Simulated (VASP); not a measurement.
# Ru: surface energy and work function by face, part 3 of 5

How do surface energy, work function and relaxation of Ru depend on the face?

VASP 6.6.1; PBEsol; plane waves and PAW (Ru).

So far. Step 3 (The bulk reference, job self-consistent run, k-mesh …): The run ends at a pressure of -0.41 GPa. Step 4 (Relaxing the slab, 8 atoms, face Ru(0001)): The run ended after 9 ionic steps, 0.068 eV below its first step, once the forces on the free atoms met EDIFFG = -0.03.

**5. Potential and states of the slab, 8 atoms, face Ru(0001)**

A static run writes the electrostatic potential without exchange and correlation (LVHAR), which is flat in the vacuum and gives the level to count from. The dipole correction cancels the field that unlike faces would set up across the vacuum.

The input, INCAR:

```
SYSTEM = Ru
PREC = Normal
ENCUT = 320
EDIFF = 1E-06
NELM = 120
ISMEAR = 1
SIGMA = 0.15
LREAL = .FALSE.
ALGO = Fast
GGA = PS
NBANDS = 40
LASPH = .TRUE.
LORBIT = 11
LWAVE = .FALSE.
LCHARG = .TRUE.
KPAR = 4
IDIPOL = 3
LDIPOL = .TRUE.
DIPOL = 0.5 0.5 0.5
LVHAR = .TRUE.
LVACPOTAV = .TRUE.
NEDOS = 1500
```

The input, POSCAR:

```
Ru
1.0
    2.6867522658      0.0000000000      0.0000000000
    1.3433761329      2.3267957159      0.0000000000
    0.0000000000      0.0000000000     29.8077936566
Ru
8
Direct
    0.6666666700      0.6666666700      0.2532164551
    0.0000000000      0.0000000000      0.3215684787
    0.6666666700      0.6666666700      0.3928355672
    0.0000000000      0.0000000000      0.4644962326
    0.6666666700      0.6666666700      0.5355037674
    0.0000000000      0.0000000000      0.6071644328
    0.6666666700      0.6666666700      0.6784315213
    0.0000000000      0.0000000000      0.7467835449
```

The input, KPOINTS:

```
Automatic mesh
0
Gamma
15 15 1
0 0 0
```

PAW data sets: Ru (PBE family, release 64).

The run is started by

```
mpirun -np 4 vasp_std
```

The program printed:

```text
[... set-up lines as in an earlier step ...]
 entering main loop
       N       E                     dE             d eps       ncg     rms          rms(c)
DAV:   1     0.307646032368E+03    0.30765E+03   -0.22876E+04  2192   0.984E+02
DAV:   2    -0.637415004190E+02   -0.37139E+03   -0.34211E+03  2552   0.259E+02
DAV:   3    -0.848197910910E+02   -0.21078E+02   -0.20335E+02  3120   0.562E+01
DAV:   4    -0.856346099636E+02   -0.81482E+00   -0.80062E+00  2736   0.111E+01
DAV:   5    -0.856799124857E+02   -0.45303E-01   -0.45165E-01  3152   0.224E+00    0.378E+01
RMM:   6    -0.919522068371E+02   -0.62723E+01   -0.35095E+01  2772   0.230E+01    0.246E+01
RMM:   7    -0.176159417862E+03   -0.84207E+02   -0.14110E+02  3752   0.452E+01    0.485E+01
RMM:   8    -0.127968307452E+03    0.48191E+02   -0.41840E+01  3175   0.188E+01    0.385E+01
RMM:   9    -0.103055036573E+03    0.24913E+02   -0.28292E+01  3009   0.167E+01    0.314E+01
RMM:  10    -0.885284546713E+02    0.14527E+02   -0.60550E+01  3367   0.201E+01    0.199E+01
RMM:  11    -0.796372954679E+02    0.88912E+01   -0.86154E+00  2638   0.735E+00    0.104E+01
RMM:  12    -0.799131714114E+02   -0.27588E+00   -0.45934E+00  2826   0.474E+00    0.851E+00
RMM:  13    -0.801209515348E+02   -0.20778E+00   -0.75909E-01  2829   0.227E+00    0.793E+00
RMM:  14    -0.799998658748E+02    0.12109E+00   -0.12686E-01  3028   0.953E-01    0.729E+00
RMM:  15    -0.796532953289E+02    0.34657E+00   -0.22272E-01  2824   0.165E+00    0.474E+00
RMM:  16    -0.794131018717E+02    0.24019E+00   -0.24389E-01  2852   0.142E+00    0.286E+00
RMM:  17    -0.792855511056E+02    0.12755E+00   -0.18831E-01  2873   0.787E-01    0.129E+00
RMM:  18    -0.792742929477E+02    0.11258E-01   -0.37372E-02  2716   0.672E-01    0.125E+00
RMM:  19    -0.792662619366E+02    0.80310E-02   -0.15036E-01  3112   0.818E-01    0.680E-01
RMM:  20    -0.792663608054E+02   -0.98869E-04   -0.99971E-03  2959   0.262E-01    0.647E-01
RMM:  21    -0.792614762855E+02    0.48845E-02   -0.26231E-03  2480   0.203E-01    0.479E-01
RMM:  22    -0.792592391175E+02    0.22372E-02   -0.44546E-03  2726   0.170E-01    0.275E-01
RMM:  23    -0.792597451007E+02   -0.50598E-03   -0.42238E-04  2637   0.664E-02    0.221E-01
RMM:  24    -0.792592456853E+02    0.49942E-03   -0.14741E-03  2906   0.845E-02    0.106E-01
RMM:  25    -0.792592143101E+02    0.31375E-04   -0.23637E-04  2789   0.415E-02    0.471E-02
RMM:  26    -0.792591962038E+02    0.18106E-04   -0.11503E-04  2692   0.358E-02    0.348E-02
RMM:  27    -0.792592021464E+02   -0.59426E-05   -0.11020E-04  2765   0.238E-02    0.243E-02
RMM:  28    -0.792592089508E+02   -0.68044E-05   -0.81175E-06  2056   0.104E-02    0.149E-02
RMM:  29    -0.792592286067E+02   -0.19656E-04   -0.68861E-06  1781   0.789E-03    0.115E-02
RMM:  30    -0.792592490081E+02   -0.20401E-04   -0.38206E-06  1573   0.512E-03    0.785E-03
RMM:  31    -0.792592603505E+02   -0.11342E-04   -0.16643E-06  1317   0.397E-03    0.323E-03
RMM:  32    -0.792592675286E+02   -0.71781E-05   -0.12527E-06  1289   0.351E-03    0.549E-03
RMM:  33    -0.792592694696E+02   -0.19410E-05   -0.45085E-07  1165   0.226E-03    0.265E-03
RMM:  34    -0.792592702426E+02   -0.77297E-06   -0.15394E-07   651   0.132E-03
 -----------------------------------------------------------------------------
|                                                                             |
|           W    W    AA    RRRRR   N    N  II  N    N   GGGG   !!!           |
|           W    W   A  A   R    R  NN   N  II  NN   N  G    G  !!!           |
|           W    W  A    A  R    R  N N  N  II  N N  N  G       !!!           |
|           W WW W  AAAAAA  RRRRR   N  N N  II  N  N N  G  GGG   !            |
|           WW  WW  A    A  R   R   N   NN  II  N   NN  G    G                |
|           W    W  A    A  R    R  N    N  II  N    N   GGGG   !!!           |
|                                                                             |
|     Did not find any points to average over, which means that no vacuum     |
|     field-free region was found. Please increase the size of  your cell     |
|     in the dimension of the dipole correction to obtain accurate            |
|     workfunction values.                                                    |
|                                                                             |
 -----------------------------------------------------------------------------

 [... a notice as in an earlier step ...]

   1 F= -.79259270E+02 E0= -.79258762E+02  d E =-.152580E-02
```

Wall time 27 s (4 MPI ranks of AMD EPYC 9R45, shared host); peak memory 0.67 GiB; 92 s of CPU time.

From OUTCAR (step 5):

```text
   NELECT =      64.0000    total number of electrons

 dipolmoment           0.000000      0.000000     -0.000000 electrons x Angstroem

 E-fermi :   5.1692

 k-point     1 :       0.0000    0.0000    0.0000
  band No.  band energies     occupation
    ...
     33       4.3498      2.00000
     34       4.3498      2.00000
     35       4.9112      2.03538
     36       4.9112      2.03538
     37       4.9644      2.06593
     38       5.5267     -0.00384
     39       5.9896     -0.00000
     40       6.4036     -0.00000

  Total       -3.9709506     -3.9709506     -0.9065032      0.0000000      0.0000000      0.0000000
  in kB      -34.1420315    -34.1420315     -7.7940680      0.0000000      0.0000000      0.0000000
  external PRESSURE =     -25.3593770 kB  Pullay stress =       0.0000000 kB

 POSITION                                       TOTAL-FORCE (eV/Angst)
 -----------------------------------------------------------------------------------
      2.68675      1.55120      7.54782         0.000000     -0.000000      0.021373
      0.00000      0.00000      9.58525        -0.000000      0.000000      0.019004
      2.68675      1.55120     11.70956         0.000000      0.000000      0.015235
      0.00000      0.00000     13.84561        -0.000000     -0.000000      0.000835
      2.68675      1.55120     15.96219         0.000000      0.000000     -0.000835
      0.00000      0.00000     18.09823         0.000000      0.000000     -0.015235
      2.68675      1.55120     20.22255         0.000000     -0.000000     -0.019004
      0.00000      0.00000     22.25997        -0.000000      0.000000     -0.021373
 -----------------------------------------------------------------------------------
    total drift:                               -0.000002     -0.000001      0.000000

  FREE ENERGIE OF THE ION-ELECTRON SYSTEM (eV)
  ---------------------------------------------------
  free  energy   TOTEN  =       -79.2592702426 eV

  energy  without entropy=      -79.2577444411  energy(sigma->0) =      -79.25876164

 vacuum level on the upper side and lower side of the slab        10.278        10.278

[... 8 parts as in an earlier step ...]

[... 9 further parts left out ...]
```

This step gave:

| Quantity | Value |
| --- | --- |
| electronic cycles | 34 |
| dipole moment | 0, 0, 0 e·Å |
| vacuum levels | 10.28, 10.28 eV |
| work functions of the upper and lower face | 5.109, 5.109 eV |

The planar average of the electrostatic potential oscillates, so the rows of the table below give means over windows of 2.13 Å about each position, cut where the curve ends. Its maxima inside the range that stand out by 2 % of the span (Å: eV): 8.5: -3.37, 10.6: -2.08, 12.8: -1.83, 14.9: -2.06, 17.0: -1.83, 19.2: -2.08, 21.3: -3.37. Its minima: 7.6: -21.9, 9.6: -22.4, 11.7: -22.2, 13.8: -22.2, 16.0: -22.2, 18.1: -22.2, 20.2: -22.4, 22.2: -21.9.

Zero at the Fermi level. The planar average of the electrostatic potential by height; means over each step:

height (Å), planar average of the electrostatic potential (eV) and a bar from the least value:
```
     1.06        5.1 ##############################
     3.19        5.1 ##############################
     5.32        4.5 #############################
     7.46      -12.3 #
     9.58      -13.1 
    11.71      -12.8 #
    13.84      -12.8 #
    15.97      -12.8 #
    18.11      -12.8 #
    20.23      -13.1 
    22.36      -12.2 #
    24.50        4.5 #############################
    26.62        5.1 ##############################
    28.75        5.1 ##############################
```

Density of states in the PAW spheres, an atom over height of the layer and energy from the Fermi level.

Ten even steps from '_' (0.01 states/eV) to '@' (2.22 states/eV), each cell a mean:
```
++==--------==++
++--::----::--++
++----====----++
++::==----==::++
++--++++++++--++
##++********++##
@@************@@
@@##**####**##@@
****************
==************==
--============--
++++**++++**++++
==++********++==
==**==++++==**==
++**==++++==**++
==##********##==
--##********##--
..====----====..
________________
________________
________________
________________
```
Columns: height of the layer (Å) from 7.5 to 22.3; rows upwards: energy from the Fermi level (eV) from -7.9 to 0.5.

Valence density in the ca plane at fractional y = 0.000, with atoms of Ru within 0.2 Å of it. It is the smooth field of the valence electrons, not physical close to the nuclei.

Ten even steps from '0' (0.0 e/Å³) to '9' (2.7 e/Å³), each cell a mean:
```
11111368741111111478631111113687410000000000
11111235421111111245321111112354200000000000
12211122211122211122211122111222100000000000
23321111111123211111111133211111000000000000
23211111111123211111111123211111100000000000
12211133321112111234311122111333100000000000
11111257631111111367521111112576310000000000
11111369842111111489631111113698410000000000
```
Columns run along c (16.0 Å, from fractional 0.38 to 0.91 of the cell), rows up along a (2.7 Å). Atoms in or near the plane, at fractional coordinates: Ru at (0.46, 0.00), Ru at (0.61, 0.00), Ru at (0.75, 0.00).

Only the dipole across the slab is computed (IDIPOL = 3); zeros along the plane are no results.

The program warns that the highest band is occupied in this run, so too few bands may distort its numbers.

The map of layer states is cut here 0.5 eV above the Fermi level, so it leaves out the states above that.

The vacuum level lies 5.11 eV above the Fermi level at the upper face; both faces agree, as the slab has next to no dipole.

The program found no field-free point at its default tolerance, but its printed level agrees with the flat part of the planar average.

On this mesh the fine structure of the density of states is sampling noise, and high empty states may be cut by the number of bands.

**Rerun: too few bands**

The log of the work-function run in step 5 has this warning:

```text
 -----------------------------------------------------------------------------
|                                                                             |
|               ----> ADVICE to this user running VASP <----                  |
|                                                                             |
|     Your highest band is occupied at some k-points! Unless you are          |
|     performing a calculation for an insulator or semiconductor, without     |
|     unoccupied bands, you have included TOO FEW BANDS!! Please increase     |
|     the parameter NBANDS in file INCAR to ensure that the highest band      |
|     is unoccupied at all k-points. It is always recommended to include      |
|     a few unoccupied bands to accelerate the convergence of                 |
|     molecular-dynamics runs (even for insulators or semiconductors),        |
|     since the presence of unoccupied bands improves wavefunction            |
|     prediction and helps to suppress 'band-crossings'.                      |
|                                                                             |
 -----------------------------------------------------------------------------
```

With 40 bands, the top one's occupation isn't zero at some k points. With no empty band above it, the run can't tell whether further states should be occupied. If they should, the Fermi level and all that follows from it are off.

The log of the same run has this warning:

```text
 -----------------------------------------------------------------------------
|                                                                             |
|           W    W    AA    RRRRR   N    N  II  N    N   GGGG   !!!           |
|           W    W   A  A   R    R  NN   N  II  NN   N  G    G  !!!           |
|           W    W  A    A  R    R  N N  N  II  N N  N  G       !!!           |
|           W WW W  AAAAAA  RRRRR   N  N N  II  N  N N  G  GGG   !            |
|           WW  WW  A    A  R   R   N   NN  II  N   NN  G    G                |
|           W    W  A    A  R    R  N    N  II  N    N   GGGG   !!!           |
|                                                                             |
|     Did not find any points to average over, which means that no vacuum     |
|     field-free region was found. Please increase the size of  your cell     |
|     in the dimension of the dipole correction to obtain accurate            |
|     workfunction values.                                                    |
|                                                                             |
 -----------------------------------------------------------------------------
```

Levels are measured from the potential in the vacuum, so it has to be flat there. Widening the vacuum shows whether it was wide enough.

The rerun has more bands and has 16 Å more vacuum, with the slab unchanged. Changes to INCAR:

```diff
-NBANDS = 40
+NBANDS = 64
```

Started by `mpirun -np 4 vasp_std`, it ends with:

```text
RMM:  30    -0.792642889436E+02   -0.36256E-05   -0.68493E-08  3093   0.121E-03    0.135E-03
RMM:  31    -0.792642902969E+02   -0.13532E-05   -0.16872E-08  2695   0.750E-04    0.138E-03
RMM:  32    -0.792642912450E+02   -0.94815E-06   -0.15357E-08  2583   0.693E-04
```

Before and after:

| run | bands | cell height (Å) | work function, upper face (eV) | wall time |
| --- | --- | --- | --- | --- |
| first run | 40 | 29.8 | 5.109 | 27 s |
| the same again | 40 | 29.8 | 5.109 | 40 s |
| test | 56 | 37.8 | 5.111 | 55 s |
| rerun | 64 | 45.8 | 5.112 | 76 s |

The last two rows agree within 0.001 eV, so these results are converged in these settings to about that. The warning on the bands is gone from the rerun's log. The rerun's log still has the warning on the vacuum. The first run was on 4 MPI ranks of AMD EPYC 9R45 (Zen 5), shared host. The new runs used another build of VASP 6.6.1, on 4 MPI ranks of AMD EPYC (Zen 4) in a virtual machine, shared host.

The work function at the upper face goes from 5.109 to 5.112 eV (+0.1 %). The other numbers above are still those of the first settings.

(Part 3 of 5 ends here.)

[Lines on the potential files, build, host, timing and source positions are cut from VASP's logs without a mark.]

[Logs are printed without paths, hosts, clocks, repeated set-up lines and the standing remarks that a program may print on its own settings, such as how far it seeks lower states.]

[Hosts, paths, dates, database ids (printed as entryN), source tags and the programs' standing remarks are cut or masked in the printed files.]

[Runs that stopped without an error message from VASP are left out.]

[In band tables of VASP the shares of atoms and orbitals are scaled to a sum of 1 inside the atoms' spheres.]
